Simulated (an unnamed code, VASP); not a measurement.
# Cross-check of Se (Selenium) between VASP and the unnamed code, part 2 of 2

One calculation is typed for both programs; each brings its own data sets. How far apart do they land? The cell is taken from a series of runs on this material, whose earlier steps may have relaxed, scaled, displaced or heated it; both programs get it as it stands.

VASP 6.6.1 and the unnamed code.

So far: Set-up; VASP: G0W0 gap, PBE.

**3. The unnamed code: G0W0 gap, PBE**

Level of this step: the unnamed code beside VASP: G0W0 on Kohn-Sham DFT, plane waves, PBE (unnamed code).

The unnamed code runs on its PAW soft_1 files.

The same cell, functional and mesh now go to the unnamed code, which takes its cutoff from its data sets.

input.yaml reads:

```yaml
crystal:
  lattice:
    - [4.453524, 0.0, 0.0]
    - [-2.226762, 3.8568649204, 0.0]
    - [0.0, 0.0, 5.052672]
  atoms:
    - { symbol: Se, position: [0.2226665723, 0.0, 0.3333333333] }
    - { symbol: Se, position: [0.0, 0.2226665723, 0.6666666667] }
    - { symbol: Se, position: [0.7773334277, 0.7773334277, 0.0] }
kpoints:
  mp_grid: { grid: [6, 6, 4] }
hamiltonian:
  xc: pbe
  pseudopotentials: { kind: paw, paw: { folder: soft_1 } }
scf:
  occupations: { method: fixed }
gw:
  n_empty_bands: 307
  ecut_chi: 140
  qp_bands: [v2, c2]
  qp_kpoints: band_edges
  screening: { model: contour_deformation }
```

Run with:

```sh
> dft run input.yaml --threads 3 --pin off --max-ram 92160MiB --backend cuda --events-out ev --progress --plain --runs-dir out --devices 1 --max-vram 13GiB
```

Numbers of over 12 decimals in the logs are rounded to 6 here.

Output:

```text
GPUs: using 1 of 1 available (devices: 1).
Engine: dft, x86_64-unknown-linux-gnu
Pseudopotentials: kind: paw
Pseudopotential: Se, paw, valence charge 16, recommended cutoff 420 eV (normal), soft_1/Se.paw
Functional definition: PBE
  parameter kappa = 0.804
  parameter beta = 0.066725
  exchange = pbe_x(kappa = kappa, mu = beta*pi^2/3)
  correlation = pbe_c(beta = beta)
device memory: the entry about to start is reckoned to put 1.0 GiB on a device that reports 48.8 GiB free (of which the cap on the GPU budget leaves the run 13.0 GiB)
GPU FFT provider: cuFFT
GPU libraries: cuBLAS 13.8.2, cuFFT 12.4.0, cuSOLVER 12.3.4
Crystal: 3 atoms, lattice volume = 86.788 Å³
Basis set: ecut = 420 eV, 1703 PW (Γ)
Bands: 29, of which v1, the nominal top of the filled ones, is band 24 counted from 1 (23 counted from 0)
Symmetry: 6 space group operations
Space group: P3121 (ITA 152), of the structure as read, at distance tolerance 4.4e-5 Å
k-points: 24 of 144 (time reversal used)
Non-local potential: Se, projectors of the file, l = 0: 2, l = 1: 2, l = 2: 3, l = 3: 1
PAW form: soft (Blöchl's): semilocal exchange-correlation on the pseudo side does not see the compensation charge
PAW one-centre angular grid: Se, 590 points (default); XC on 64 Gauss nodes
Initial density: superposition of atomic densities (chi_scale 0.1, normalization cell)
Initial wavefunctions: pseudopotential atomic-orbital guess
GPU buffer pool allocated for 32400 grid points (all kernels)
GPU transforms: local potential and band sums: pruned to the plane-wave sphere, on 30×30×36
Functional: x = pbe(κ = 0.804, μ = 0.219515), c = pbe(β = 0.066725)
SCF iter   1: F=—  HF=-16407.342582 eV  |F-HF|=—  |Δ(HF+E_count)|=         —  Δρ=2.73e-2  dr2=4.04e-1  ethr=3.10e-3  ⟨swp⟩=4.5  Hψ=2489  notcnv=0  defer=50
preconditioner: auto → Resta (q_TF=auto, 2.472 Å⁻¹)  ε∞=3.7  [insulator: Δε(μ)=1.073 eV  Ē_g=10.251 eV  n_scr=20 (ndim 8)  ℏωp=16.9 eV  f_vac=0.089  ε∞_Penn≈3.7]
SCF iter   2: F=—  HF=-16407.280662 eV  |F-HF|=—  |Δ(HF+E_count)|=   6.19e-2  Δρ=1.51e-2  dr2=1.27e-1  ethr=8.42e-4  ⟨swp⟩=2.0  Hψ=939  notcnv=0  defer=67
SCF iter   3: F=—  HF=-16407.263444 eV  |F-HF|=—  |Δ(HF+E_count)|=   1.72e-2  Δρ=1.53e-3  dr2=1.64e-3  ethr=2.64e-4  ⟨swp⟩=2.0  Hψ=895  notcnv=0  defer=69
SCF iter   4: F=—  HF=-16407.264424 eV  |F-HF|=—  |Δ(HF+E_count)|=   9.80e-4  Δρ=5.43e-4  dr2=1.94e-4  ethr=3.42e-6  ⟨swp⟩=2.0  Hψ=1298  notcnv=0  defer=70
SCF iter   5: F=—  HF=-16407.264433 eV  |F-HF|=—  |Δ(HF+E_count)|=   9.63e-6  Δρ=1.93e-4  dr2=3.69e-5  ethr=4.04e-7  ⟨swp⟩=2.0  Hψ=1298  notcnv=0  defer=70
SCF iter   6: F=—  HF=-16407.264505 eV  |F-HF|=—  |Δ(HF+E_count)|=   7.19e-5  Δρ=5.18e-5  dr2=2.79e-6  ethr=7.69e-8  ⟨swp⟩=2.0  Hψ=888  notcnv=0  defer=46
SCF iter   7: F=-16407.264511 eV  HF=-16407.264511 eV  |F-HF|=1.49e-7  |Δ(HF+E_count)|=   6.06e-6  Δρ=1.06e-5  dr2=8.54e-8  ethr=2.08e-10  ⟨swp⟩=7.1  Hψ=3534  notcnv=0
SCF 1 converged in 7 iterations: F = -16407.264511 eV  dr2 = 8.54e-8
  greatest PAW one-centre occupation: 1.000 electrons in one spin orbital (limit 2), on the Se atom at site 2 (counted from 0), in its partial waves of l = 2
device memory: the entry about to start is reckoned to put 1.0 GiB (of the 1.1 GiB reckoned in all, the device holds 0.1 GiB already) on a device that reports 49.2 GiB free (of which the cap on the GPU budget leaves the run 12.9 GiB)
NSCF: frozen V_eff on 24 k-points, pencils in batches of 32, up to order 116
the band table was solved once the SCF had ended and its energy, with any forces and stress, was formed, with the checks that follow a solve (3336 applications of the Hamiltonian). They found nothing against the state; the energy, forces and stress were not computed again (output.eigenvalues in the input reference)
device memory: the entry about to start is reckoned to put 5.3 GiB on a device that reports 45.5 GiB free (of which the cap on the GPU budget leaves the run 13.0 GiB)
NSCF: frozen V_eff on 24 k-points
G₀W₀ screening: q 1/24
[... further progress lines ...]
SCF converged after 7 iterations
Free energy (F): -16407.264511 eV
Harris-Foulkes:  -16407.264511 eV  (|F-HF|=1.49e-7)
Internal energy: -16407.264511 eV  (E = F + TS)
E sigma→0 (E₀):  -16407.264511 eV
Fermi energy:    5.704632 eV
--- Per-component energies (eV) ---
  E_band       = -1275.715917
  E_kinetic    = 327.356179
  E_local      = -8609.866534  (includes V_loc(G=0)·N_el)
  E_nonlocal   = -1060.502820
  E_hartree    = 4451.011159
  E_xc         = -252.978088
  E_vxc        = -267.910528  (∫ρ·V_xc dr)
  E_paw        = -6391.288032  (= ΣΔE_a)
  E_vpaw       = -566.817630  (= ΣTr[D̂ρ^β])
  E_aug_tail   = -0.001151  (compensation charges beyond the density's cutoff)
  E_ewald      = -4870.995224
  E_smearing   = -0.000000  (= −TS)
  E_closure    = 0.000000  (closes the sum)
  Σ components = -16407.264511   (vs F -16407.264511, Δ=0.00e0)
--- Band table (eV; the first three rows and the last of 24) ---
  k-point 0: bands = [... 20 lower, 2.2283, 3.8556, 3.8556, 5.3781, 7.5615, 7.5615, 7.9345, 11.7141, ... 1 higher]
  k-point 1: bands = [... 20 lower, 2.3510, 3.9753, 4.2815, 4.9830, 7.2119, 7.2370, 7.4923, 12.5992, ... 1 higher]
  k-point 2: bands = [... 20 lower, 2.4973, 4.3475, 4.3475, 4.6960, 6.9995, 7.0168, 7.0168, 12.1459, ... 1 higher]
  k-point 23: bands = [... 20 lower, 1.1096, 4.7941, 5.5060, 5.5060, 6.6671, 8.3892, 8.3892, 12.4241, ... 1 higher]
--- G₀W₀: contour deformation, 7 samples at zero and on the imaginary axis and 1 off it, 144 q-points, 307 empty bands' worth ---
  eigenvalues of the whole cell's RPA ε∞ on this k-mesh (on a slab, of 1 + 4πα/V) = 8.6521, 8.6521, 13.5494; static W/v taken at q = 0 is 0.094585
  gw.qp_kpoints: band_edges: 11 of 24 stored k-points solved, in 1 pass; an edge of the gap read off the rows below is read off those points alone
    valence top: of the k-points left out ik 20 came nearest to being solved in a further pass, in band 24 (counted from 1, as in the quasiparticle table): it holds the edge there only if its correction is more favourable than any solved in that band by at least 0.507 eV; those differ by 0.083 eV
    conduction bottom: of the k-points left out ik 16 came nearest to being solved in a further pass, in band 25 (counted from 1, as in the quasiparticle table): it holds the edge there only if its correction is more favourable than any solved in that band by at least 0.444 eV; those differ by 0.109 eV
    ik  band        ε_KS         Σx   Σc(E_QP)       V_xc       Z   E_QP_lin       E_QP  E_QP is
     0    23      3.8556   -17.0817     2.6704   -13.8426  0.6720     3.2643     3.2869  root
     0    24      5.3781   -17.5878     2.0521   -14.9320  0.7116     4.7618     4.7744  root
     0    25      7.5615   -10.6832    -4.0258   -14.9115  0.7170     7.7654     7.7641  root
     0    26      7.5615   -10.6832    -4.0258   -14.9115  0.7170     7.7654     7.7641  root
     2    23      4.3475   -16.7110     2.3400   -13.8027  0.6858     3.7612     3.7793  root
     2    24      4.6960   -17.4628     2.2720   -14.5944  0.7021     4.0849     4.0997  root
     2    25      6.9995   -10.7685    -3.6455   -14.5662  0.7252     7.1522     7.1516  root
     2    26      7.0168    -9.5511    -3.6302   -13.2839  0.7428     7.1197     7.1194  root
     3    23      4.1575   -17.3914     2.2243   -14.5984  0.6935     3.5722     3.5888  root
     3    24      5.1909   -17.3964     2.0440   -14.7570  0.7089     4.5823     4.5955  root
     3    25      7.5108   -10.3271    -3.8761   -14.3685  0.7249     7.6768     7.6760  root
     3    26      7.5819   -10.5822    -3.9344   -14.6965  0.7202     7.7628     7.7618  root
     5    23      4.4680   -16.7763     2.0460   -14.1804  0.6965     3.9030     3.9181  root
     5    24      4.6751   -17.1865     2.1543   -14.4521  0.7011     4.0806     4.0951  root
     5    25      7.1613   -10.8242    -3.5871   -14.5304  0.7276     7.2806     7.2803  root
     5    26      7.3449   -10.0121    -3.7675   -13.9113  0.7304     7.4772     7.4767  root
     8    23      4.2409   -16.8153     2.0275   -14.2527  0.6941     3.6906     3.7057  root
     8    24      5.3106   -17.2887     1.5594   -15.1715  0.7189     4.7429     4.7528  root
     8    25      7.3137   -10.8009    -3.5033   -14.3979  0.7293     7.4077     7.4075  root
     8    26      7.8842   -10.3425    -3.9716   -14.4754  0.7178     8.0464     8.0455  root
    11    23      4.0333   -17.1003     2.0921   -14.4509  0.6949     3.4602     3.4761  root
    11    24      4.8080   -17.2935     2.0704   -14.6437  0.7028     4.2142     4.2287  root
    11    25      7.6410   -10.2386    -3.8167   -14.1926  0.7262     7.7788     7.7783  root
    11    26      8.0455   -10.4033    -3.9461   -14.5039  0.7154     8.2009     8.2001  root
[...]
22    23      4.3926   -17.1780     1.8477   -14.8022  0.7003     3.8520     3.8644  root
    22    24      5.2085   -17.0705     1.6225   -14.8872  0.7154     4.6369     4.6477  root
    22    25      7.8206   -11.6998    -3.7297   -15.5584  0.7103     7.9501     7.9495  root
    22    26      8.7722   -10.9864    -4.2586   -15.4263  0.6863     8.9551     8.9535  root
    23    23      5.5060   -17.3360     1.4061   -15.3771  0.7232     4.9443     4.9533  root
    23    24      5.5060   -17.3360     1.4061   -15.3771  0.7232     4.9443     4.9533  root
    23    25      6.6671   -11.1949    -3.4700   -14.8300  0.7351     6.8328     6.8322  root
    23    26      8.3892   -10.7045    -4.1783   -15.0846  0.7009     8.5928     8.5910  root
```

The job ended after 60 s (1 × NVIDIA H100 80GB HBM3 (shared by up to 6 runs) with 3 threads of AMD EPYC 7R13 (Zen 3), shared host; peak memory 1.7 GiB).

In the SCF lines HF is the Harris–Foulkes energy and dr2 the Hartree energy of the density residual, in eV; the loop may stop once dr2 is under the threshold and the program's other checks hold. Hψ counts applications of the Hamiltonian.

**4. Side by side**

Known differences besides the potentials themselves: fixed occupations in the unnamed code, narrow Gaussian smearing in VASP; the data sets hold 48 valence electrons in the unnamed code (on its PAW soft_1 files) and 18 in VASP; the cutoff is 420 eV in the unnamed code and 300 eV in VASP; VASP leaves aspherical gradient terms in its spheres out (LASPH is not set), the unnamed code keeps them; the unnamed code integrates over frequency by contour deformation, VASP on a grid of NOMEGA points; the unnamed code's G0W0 levels solve the quasiparticle equation, VASP's are linearised. Total energies have different zeros and are not compared.

Compared:

```
                   quantity  unnamed  VASP  difference
  G0W0 gap on the mesh (eV)    1.65  1.64       +0.01
Kohn-Sham gap under it (eV)    0.96  0.93       +0.03
```

**5. Outcome**

* difference in G0W0 gap on the mesh (G0W0 gap, PBE): 0.014 eV

In words: The difference in G0W0 gap on the mesh is 0.014 eV (G0W0 gap, PBE). The data sets hold unlike numbers of valence electrons (48 in the unnamed code and 18 in VASP), so part of the differences comes from the potentials. How closely two codes agree says nothing of how well the functional describes the real material.

[Lines on the potential files, build, host, timing and source positions are cut from VASP's logs without a mark.]

[Logs are printed without paths, hosts, clocks, repeated set-up lines and the standing remarks that a program may print on its own settings, such as how far it seeks lower states.]

[Hosts, paths, dates, database ids (printed as entryN), source tags and the programs' standing remarks are cut or masked in the printed files.]
